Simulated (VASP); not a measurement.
# PbSeS in VASP: settings compared

The runs below take PbSeS through single point, relaxation of cell and atoms, with PBE, r2SCAN.

Everything below comes from runs of VASP 6.6.1. Logs are shortened: lines on timing, memory, paths and dates and some standing lists are left out, and cuts for length are marked.

## (1) The cell of the first run

The cell holds a slab with vacuum, 3 atoms: a = 3.824 Å, b = 3.824 Å, c = 30.603 Å, α = 90.00°, β = 90.00°, γ = 120.00°.

## (2) Single point, PBE

Input file INCAR:

```
PREC     = Accurate       # precision mode
ENCUT    = 520            # plane-wave cutoff, eV
EDIFF    = 1E-7           # SCF threshold, eV
ISMEAR   = -1             # smearing method
SIGMA    = 0.02           # smearing width, eV
LREAL    = False          # projectors in reciprocal space
LASPH    = True           # aspherical terms in the spheres
NELM     = 60             # most SCF steps
ALGO     = Normal         # electronic algorithm
ISIF     = 2              # what is computed and relaxed
LWAVE    = False          # write WAVECAR
LCHARG   = True           # write CHGCAR
LDIPOL   = True         
IDIPOL   = 3            
DIPOL    = 0.5 0.5 0.294
GGA      = PE             # functional
LELF     = True           # ELF
LVHAR    = True         
LVACPOTAV= True         
NBANDS   = 20             # bands
```

Input file KPOINTS:

```
Automatic mesh
0
Gamma
  12 12 1
```

Input file POSCAR:

```
PbSeS
1.0
    3.8236397680      0.0000000000      0.0000000000
   -1.9118198840      3.3113691740      0.0000000000
    0.0000000000      0.0000000000     30.6034323592
Pb S Se
1 1 1
Direct
    0.3333333333      0.6666666667      0.2971714100
    0.6666666667      0.3333333333      0.3505088221
    0.6666666667      0.3333333333      0.2345737479
```

Potentials or basis: VASP PAW PBE potentials, release 64 (Pb_d, S, Se).

Started as:

```bash
> cat potpaw_PBE.64/Pb_d/POTCAR potpaw_PBE.64/S/POTCAR potpaw_PBE.64/Se/POTCAR > POTCAR
> mpirun -np 1 vasp_std > vasp.out
```

OUTCAR:

```text
PREC = Accurate
   ENCUT = 520
   EDIFF = 1E-7
   ISMEAR = -1
   LREAL = False
   LASPH = True
   NELM = 60
   ISIF = 2
   GGA = PE

 ion  position               nearest neighbor table
   1  0.333  0.667  0.297-   2 2.75   2 2.75   2 2.75   3 2.92   3 2.92   3 2.92
   2  0.667  0.333  0.351-   1 2.75   1 2.75   1 2.75
   3  0.667  0.333  0.235-   1 2.92   1 2.92   1 2.92

  LATTYP: Found a hexagonal cell.
 ALAT       =     3.8236397680
 C/A-ratio  =     8.0037436098

  Lattice vectors:

 A1 = (   3.8236397680,   0.0000000000,   0.0000000000)
 A2 = (  -1.9118198840,   3.3113691740,   0.0000000000)
 A3 = (   0.0000000000,   0.0000000000,  30.6034323592)

Analysis of symmetry for initial positions (statically):
=====================================================================
 Subroutine PRICEL returns:
 Original cell was already a primitive cell.

 Routine SETGRP: Setting up the symmetry group for a
 hexagonal supercell.

 Subroutine GETGRP returns: Found  6 space group operations
 (whereof  6 operations were pure point group operations)
 out of a pool of 24 trial point group operations.

The static configuration has the point symmetry C_3v.

Analysis of symmetry for dynamics (positions and initial velocities):
=====================================================================
 Subroutine PRICEL returns:
 Original cell was already a primitive cell.

 Routine SETGRP: Setting up the symmetry group for a
 hexagonal supercell.

 Subroutine GETGRP returns: Found  6 space group operations
 (whereof  6 operations were pure point group operations)
 out of a pool of 24 trial point group operations.

The dynamic configuration has the point symmetry C_3v.

 Subroutine INISYM returns: Found  6 space group operations
 (whereof  6 operations are pure point group operations),
 and found     1 'primitive' translations

----------------------------------------------------------------------------------------

                                     Primitive cell

  volume of cell :     387.4848

  direct lattice vectors                    reciprocal lattice vectors
     3.823639768  0.000000000  0.000000000     0.261530913  0.150994943  0.000000000
    -1.911819884  3.311369174  0.000000000     0.000000000  0.301989886  0.000000000
     0.000000000  0.000000000 30.603432359     0.000000000  0.000000000  0.032676073

  length of vectors
     3.823639768  3.823639768 30.603432359     0.301989886  0.301989886  0.032676073
[... 78 lines left out ...]
   LREAL  =      F    real-space projection
   EDIFFG = 0.1E-05   stopping-criterion for IOM
   NSW    =      0    number of steps for IOM
   IBRION =     -1    ionic relax: 0-MD 1-quasi-New 2-CG
   NFREE  =      0    steps in history (QN), initial steepest desc. (CG)
   ISIF   =      2    stress and relaxation
   ISYM   =      2    0-nonsym 1-usesym 2-fastsym
   POTIM  = 0.5000    time-step for ionic-motion
   TEBEG  =    0.0;   TEEND  =   0.0 temperature during run
   PSTRESS=    0.0 pullay stress
   NELECT =      26.0000    total number of electrons
   NUPDOWN=      -1.0000    fix difference up-down
   EMIN   =  10.00;   EMAX   =-10.00  energy-range for DOS
   EFERMI =   0.00;   METHOD = LEGACY
   ISMEAR =    -1;   SIGMA  =   0.02  broadening in eV -4-tet -1-fermi 0-gaus
   EFERMI_NEDOS =   21; number of points for ismear=-14 and -15
   IALGO  =     38    algorithm
   IMIX   =      4    mixing-type and parameters
     AMIX     =   0.40;   BMIX     =  1.00
     AMIX_MAG =   1.60;   BMIX_MAG =  1.00
  volume/ion in A,a.u.               =     129.16       871.63
  Fermi-wavevector in a.u.,A,eV,Ry     =   0.665244  1.257129  6.021255  0.442550
  Thomas-Fermi vector in A             =   1.739180
   LORBIT       =      0    0 simple, 1 ext, 2 COOP (PROOUT), +10 PAW based schemes
   GGA     = PE    functional components
   LHFCALC =     F    Hartree Fock is set to
   AEXX    =    0.0000 exact exchange contribution
   IVDW    =     0    specifies the selected vdW correction
   LEPSILON=     F    determine dielectric tensor
   LRPA    =     F    only Hartree local field effects (RPA)
 non-spin polarized calculation
  energy-cutoff  :      520.00
  volume of cell :      387.48
 maximum number of plane-waves:     10481
   NGX = 15   NGY = 15   NGZ =113

 dipolmoment           0.000000      0.000000     -0.028197 electrons x Angstroem

 number of electron      26.0000000 magnetization

 dipolmoment           0.000000      0.000000      0.021953 electrons x Angstroem

 Free energy of the ion-electron system (eV)
  ---------------------------------------------------
  ext. energy  EPLUGINS =         0.00000000
  ---------------------------------------------------
  free energy    TOTEN  =       -10.51715325 eV

  energy without entropy =      -10.51302669  energy(sigma->0) =      -10.51508997

 E-fermi :  -4.1001     XC(G=0):  -2.3005

 val. band max:       -4.1132203604   @ k =   0.4167   0.0833   0.0000
 cond. band min:      -4.0831837066   @ k =   0.1667   0.0000   0.0000
 fundamental gap:      0.0300366538
 Fermi energy:        -4.1001266243

 k-point     1 :       0.0000    0.0000    0.0000
  band No.  band energies     occupation
      1     -20.7156      2.00000
      2     -20.7155      2.00000
      3     -20.6358      2.00000
      4     -20.5924      2.00000
      5     -20.5924      2.00000
      6     -17.3939      2.00000
[... 426 lines left out ...]
     19       4.5492      0.00000
     20       4.6502      0.00000

------------------------ aborting loop because EDIFF is reached ----------------------------------------

  FORCE on cell =-STRESS in cart. coord.  units (eV):
  Direction    XX          YY          ZZ          XY          YZ          ZX
  --------------------------------------------------------------------------------------
  -------------------------------------------------------------------------------------
  Total       -0.0182423     -0.0182423      0.0114862      0.0000000      0.0000000      0.0000000
  in kB       -0.0754283     -0.0754283      0.0474934      0.0000000      0.0000000      0.0000000
  external PRESSURE =      -0.0344544 kB  Pullay stress =       0.0000000 kB

 VOLUME and BASIS-vectors are now :
 -----------------------------------------------------------------------------
  energy-cutoff  :      520.00
  volume of cell :      387.48
      direct lattice vectors                 reciprocal lattice vectors
     3.823639768  0.000000000  0.000000000     0.261530913  0.150994943  0.000000000
    -1.911819884  3.311369174  0.000000000     0.000000000  0.301989886  0.000000000
     0.000000000  0.000000000 30.603432359     0.000000000  0.000000000  0.032676073

 POSITION                                       TOTAL-FORCE (eV/Angst)
 -----------------------------------------------------------------------------------
     -0.00000      2.20758      9.09447        -0.000000      0.000000      0.022757
      1.91182      1.10379     10.72677        -0.000000     -0.000000     -0.002656
      1.91182      1.10379      7.17876         0.000000      0.000000     -0.020101
 -----------------------------------------------------------------------------------
    total drift:                                0.000000     -0.000000      0.000506

  FREE ENERGIE OF THE ION-ELECTRON SYSTEM (eV)
  ---------------------------------------------------
  free  energy   TOTEN  =       -10.5171532530 eV

  energy  without entropy=      -10.5130266889  energy(sigma->0) =      -10.51508997

 vacuum level on the upper side and lower side of the slab         2.229         1.915
```

It took 3.8 min on 1 thread of Intel Xeon Platinum 8488C (Sapphire Rapids), shared host; peak memory 0.57 GiB.

What came out:

```yaml
Free_energy: -10.5172 eV
Largest_force: 0.023 eV/Å
Band_gap_on_the_k_mesh: zero (bands 13 and 14 overlap by 0.43 eV)
```

Forces in eV/Å, atoms in the order of the input:
```
Pb   0.000  0.000  0.023
S    0.000  0.000 -0.003
Se   0.000  0.000 -0.020
```

Caveat: spin-orbit coupling is left out, which moves the levels of the heavy elements.

## (3) Relaxation of cell and atoms, PBE

This run uses another cell than the first one.

Input file INCAR:

```
  ALGO = Normal
  DIPOL = 0.5 0.5 0.500
  EDIFF = 1E-7
  EDIFFG = -0.005
  ENCUT = 600
  GGA = PE
  IBRION = 2
  IDIPOL = 3
  ISIF = 3
  ISMEAR = -1
  LASPH = True
  LCHARG = False
  LDIPOL = True
  LREAL = False
  LWAVE = False
  NELM = 100
  NSW = 80
  PREC = Accurate
  SIGMA = 0.02
```

Input file KPOINTS:

```
k-points
0
Gamma
  12 12 1
```

Input file POSCAR:

```
PbSeS
1.0
    3.4840157650      0.0000000000      0.0000000000
   -1.7420078825      3.0172461597      0.0000000000
    0.0000000000      0.0000000000     18.0000000000
Pb S Se
1 1 1
Direct
    0.3333333333      0.6666666667      0.5000000000
    0.6666666667      0.3333333333      0.5944921161
    0.6666666667      0.3333333333      0.4055078839
```

Potentials or basis: VASP PAW PBE potentials, release 64 (Pb_d, S, Se).

Started as:

```bash
> cat potpaw_PBE.64/Pb_d/POTCAR potpaw_PBE.64/S/POTCAR potpaw_PBE.64/Se/POTCAR > POTCAR
> mpirun -np 1 vasp_std > vasp.out
```

OUTCAR:

```text
EDIFF = 1E-7
   EDIFFG = -0.005
   ENCUT = 600
   GGA = PE
   IBRION = 2
   ISIF = 3
   ISMEAR = -1
   LASPH = True
   LREAL = False
   NELM = 100
   NSW = 80
   PREC = Accurate

 ion  position               nearest neighbor table
   1  0.333  0.667  0.500-   2 2.63   3 2.63   2 2.63   3 2.63   2 2.63   3 2.63
   2  0.667  0.333  0.594-   1 2.63   1 2.63   1 2.63
   3  0.667  0.333  0.406-   1 2.63   1 2.63   1 2.63

  LATTYP: Found a hexagonal cell.
 ALAT       =     3.4840157650
 C/A-ratio  =     5.1664519377

  Lattice vectors:

 A1 = (   3.4840157650,   0.0000000000,   0.0000000000)
 A2 = (  -1.7420078825,   3.0172461597,   0.0000000000)
 A3 = (   0.0000000000,   0.0000000000,  18.0000000000)

Analysis of symmetry for initial positions (statically):
=====================================================================
 Subroutine PRICEL returns:
 Original cell was already a primitive cell.

 Routine SETGRP: Setting up the symmetry group for a
 hexagonal supercell.

 Subroutine GETGRP returns: Found  6 space group operations
 (whereof  6 operations were pure point group operations)
 out of a pool of 24 trial point group operations.

[... 268 lines left out ...]
  energy  without entropy=      -10.4532416371  energy(sigma->0) =      -10.45390727

 dipolmoment           0.000000      0.000000      0.021356 electrons x Angstroem

[... ionic steps 4 to 12 ...]

--------------------------------------- Ionic step       13  -------------------------------------------

 number of electron      26.0000000 magnetization

------------------------ aborting loop because EDIFF is reached ----------------------------------------
[... 71 lines left out ...]
 number of electron      26.0000000 magnetization

 dipolmoment          -0.000000      0.000000      0.021094 electrons x Angstroem

 Free energy of the ion-electron system (eV)
  ---------------------------------------------------
  ext. energy  EPLUGINS =         0.00000000
  ---------------------------------------------------
  free energy    TOTEN  =       -10.51380529 eV

  energy without entropy =      -10.51033286  energy(sigma->0) =      -10.51206908

 E-fermi :  -2.7292     XC(G=0):  -3.7929

 val. band max:       -2.7509439193   @ k =   0.4167   0.0833   0.0000
 cond. band min:      -2.7014304452   @ k =   0.1667   0.0000   0.0000
 fundamental gap:      0.0495134742
 Fermi energy:        -2.7292126334

 k-point     1 :       0.0000    0.0000    0.0000
  band No.  band energies     occupation
      1     -19.3420      2.00000
      2     -19.3420      2.00000
      3     -19.2626      2.00000
      4     -19.2182      2.00000
      5     -19.2182      2.00000
      6     -16.0258      2.00000
[... 359 lines left out ...]
      6     -14.3948      2.00000
[... 9 lines left out ...]
     16       3.1242      0.00000
     17       3.2075      0.00000

------------------------ aborting loop because EDIFF is reached ----------------------------------------

 vacuum level on the upper side and lower side of the slab       (xc-potential included)         0.013        -0.282

  FORCE on cell =-STRESS in cart. coord.  units (eV):
  Direction    XX          YY          ZZ          XY          YZ          ZX
  --------------------------------------------------------------------------------------
  -------------------------------------------------------------------------------------
  Total        0.0044217      0.0044217     -0.0121877      0.0000000      0.0000000      0.0000000
  in kB        0.0303545      0.0303545     -0.0836680      0.0000000      0.0000000      0.0000000
  external PRESSURE =      -0.0076530 kB  Pullay stress =       0.0000000 kB
[... 18 lines left out ...]
  FREE ENERGIE OF THE ION-ELECTRON SYSTEM (eV)
  ---------------------------------------------------
  free  energy   TOTEN  =       -10.5138052949 eV

  energy  without entropy=      -10.5103328564  energy(sigma->0) =      -10.51206908

 reached required accuracy - stopping structural energy minimisation

 vacuum level on the upper side and lower side of the slab         3.460         3.157
```

OSZICAR:

```text
N       E                     dE             d eps       ncg     rms          rms(c)
DAV:   1     0.264902849979E+03    0.26490E+03   -0.11686E+04   646   0.140E+03
DAV:   2     0.162623035328E+02   -0.24864E+03   -0.24475E+03   823   0.322E+02
DAV:   3    -0.924999302890E+01   -0.25512E+02   -0.25070E+02   822   0.123E+02
[... 209 lines left out ...]
DAV:   1    -0.105138022938E+02   -0.16991E-05   -0.20503E-03   665   0.323E-01    0.136E-02
DAV:   2    -0.105138070984E+02   -0.48046E-05   -0.92074E-05   783   0.789E-02    0.693E-03
DAV:   3    -0.105138059856E+02    0.11128E-05   -0.48929E-06  1036   0.233E-02    0.379E-03
DAV:   4    -0.105138053938E+02    0.59177E-06   -0.13477E-06   844   0.124E-02    0.153E-03
DAV:   5    -0.105138052949E+02    0.98871E-07   -0.75658E-07   604   0.447E-03
  15 F= -.10513805E+02 E0= -.10512069E+02  d E =-.460538E-05
```

Run time: 15 min. Hardware: 1 thread of Intel Xeon Platinum 8488C (Sapphire Rapids), shared host; peak memory 0.4 GiB.

Results:

```yaml
Free_energy: -10.5138 eV
Relaxed_cell: a = 3.820 Å, b = 3.820 Å, c = 18.471 Å, α = 90.00°, β = 90.00°, γ = 120.00°
Space_group_after_relaxing_to_0.1_Å: P3m1 (No. 156)
Energy_gained_by_relaxing: 307.9 meV/atom
Ionic_steps: 15
Band_gap_on_the_k_mesh: zero (bands 13 and 14 overlap by 0.46 eV)
```

Forces in eV/Å, atoms in the order of the input:
```
Pb   0.000  0.000 -0.001
S    0.000  0.000  0.003
Se   0.000  0.000 -0.002
```

Step by step:
```csv
step,energy change (eV),largest force (eV/Å),pressure (GPa),volume (Å³)
1,0.0000,2.7576,6.49,189.22
2,-0.6034,1.2912,-1.79,268.03
3,-0.8646,0.7688,-0.15,232.21
4,-0.9212,0.1515,0.03,232.52
5,-0.9235,0.0354,0.07,232.57
6,-0.9235,0.0378,0.08,232.57
7,-0.9238,0.0080,-0.02,233.80
8,-0.9238,0.0137,0.00,233.57
9,-0.9238,0.0132,0.00,233.59
10,-0.9238,0.0078,0.00,233.56
11,-0.9238,0.0097,0.00,233.54
12,-0.9238,0.0083,0.00,233.55
13,-0.9238,0.0058,0.00,233.46
14,-0.9238,0.0051,0.00,233.36
15,-0.9238,0.0027,0.00,233.39
```

Final structure:
```
Pb S Se
1.0
     3.81965    0.00000    0.00000
    -1.90983    3.30791    0.00000
     0.00000    0.00000   18.47126
Pb S Se
1 1 1
Cartesian
  0.0000 2.2053 9.3340
  1.9098 1.1026 10.9648
  1.9098 1.1026 7.4081
```

Caveat: the volume moved by over 15 % at a fixed basis, so the end points are rough; spin-orbit coupling is left out, which moves the levels of the heavy elements.

## (4) Single point, r2SCAN

This run uses another cell than the first one.

Input file POSCAR:

```
PbSeS
1.0
    3.8024350133      0.0000000000      0.0000000000
   -1.9012175066      3.2930053177      0.0000000000
    0.0000000000      0.0000000000     30.6034323592
Pb S Se
1 1 1
Direct
    0.3333333333      0.6666666667      0.2963727763
    0.6666666667      0.3333333333      0.3494938654
    0.6666666667      0.3333333333      0.2363873383
```

Input file INCAR.step1:

```
  PREC = Accurate
  ENCUT = 520
  ISMEAR = -1
  SIGMA = 0.02
  LREAL = F
  LASPH = T
  NELM = 60
  LDIPOL = T
  IDIPOL = 3
  DIPOL = 0.5 0.5 0.294
  NBANDS = 20
  GGA = PE
  ALGO = Normal
  EDIFF = 1E-4
  LWAVE = T
  LCHARG = F
```

Input file INCAR.step2:

```
  PREC = Accurate
  ENCUT = 520
  EDIFF = 1E-7
  ISMEAR = -1
  SIGMA = 0.02
  LREAL = F
  LASPH = T
  NELM = 60
  ALGO = Normal
  ISIF = 2
  LWAVE = F
  LCHARG = T
  LDIPOL = T
  IDIPOL = 3
  DIPOL = 0.5 0.5 0.294
  METAGGA = R2SCAN
  LMIXTAU = T
  LELF = T
  LVHAR = T
  LVACPOTAV = T
  NBANDS = 20
  ISTART = 1
```

Input file KPOINTS:

```
Automatic mesh
0
Gamma
  12 12 1
```

Started as:

```bash
> cat potpaw_PBE.64/Pb_d/POTCAR potpaw_PBE.64/S/POTCAR potpaw_PBE.64/Se/POTCAR > POTCAR
> cp INCAR.step1 INCAR
> mpirun -np 1 vasp_std > vasp.out
> cp INCAR.step2 INCAR
> mpirun -np 1 vasp_std > vasp.out
```

It took 19 min on 1 thread of Intel Xeon Platinum 8488C (Sapphire Rapids), shared host; peak memory 0.59 GiB.

Results (log left out):

| Item | Value |
| --- | --- |
| Free energy | -78.0799 eV |
| Largest force | 0.021 eV/Å |
| Band gap on the k mesh | zero (bands 13 and 14 overlap by 0.22 eV) |
| Work function of the upper face | 6.49 eV |
| Work function of the lower face | 6.15 eV |

Forces on the atoms (eV/Å):
```
Pb   0.000  0.000  0.011
S    0.000  0.000  0.010
Se   0.000  0.000 -0.021
```

Levels at points of the mesh, in eV from the Fermi level:
```
           k point  band 10  band 11  band 12  band 13  band 14  band 15  band 16  band 17
(0.00, 0.00, 0.00)    -0.91    -0.91     0.08     0.08     0.24     4.45     5.16     5.16
(0.50, 0.00, 0.00)    -3.61    -2.17    -0.55    -0.48    -0.14     3.18     4.94     5.62
```

Caveat: the PAW data sets were made with another functional, which shifts forces and pressure a little; spin-orbit coupling is left out, which moves the levels of the heavy elements.

(Part 1 of 2 ends here.)

The «fundamental gap» in VASP's log is the distance between the sampled levels on either side of the Fermi energy, which even a metal has on a finite mesh.

Refining the calculation:

A setting needs another look in one of the VASP runs behind these results (PbSeS, PBE, 12×12×1 mesh). ISIF = 3 relaxes the whole cell, including the vector across the vacuum. That length has no physical value to relax to, so the relaxed volume means nothing, and if the vacuum shrinks the periodic images begin to interact. Only the in-plane vectors should relax.

The run was repeated with this line in the INCAR, all else as before:

```
LATTICE_CONSTRAINTS = .TRUE. .TRUE. .FALSE.
```

|  | first run | second run |
| --- | --- | --- |
| length of the vector across the vacuum (Å) | 18.471 | 18.000 |
| relaxed length of the first cell vector (Å) | 3.820 | 3.820 |
| relaxed length of the second cell vector (Å) | 3.820 | 3.820 |

The first run's third vector and volume are artefacts of the relaxation. The in-plane vectors agree to 0.002 Å, so those stand.

Both runs used VASP 6.6.1, the later one in a build with local bug fixes that don't change this comparison. The second took 11 min on one core of an Intel Xeon Platinum 8259CL, on a shared host.
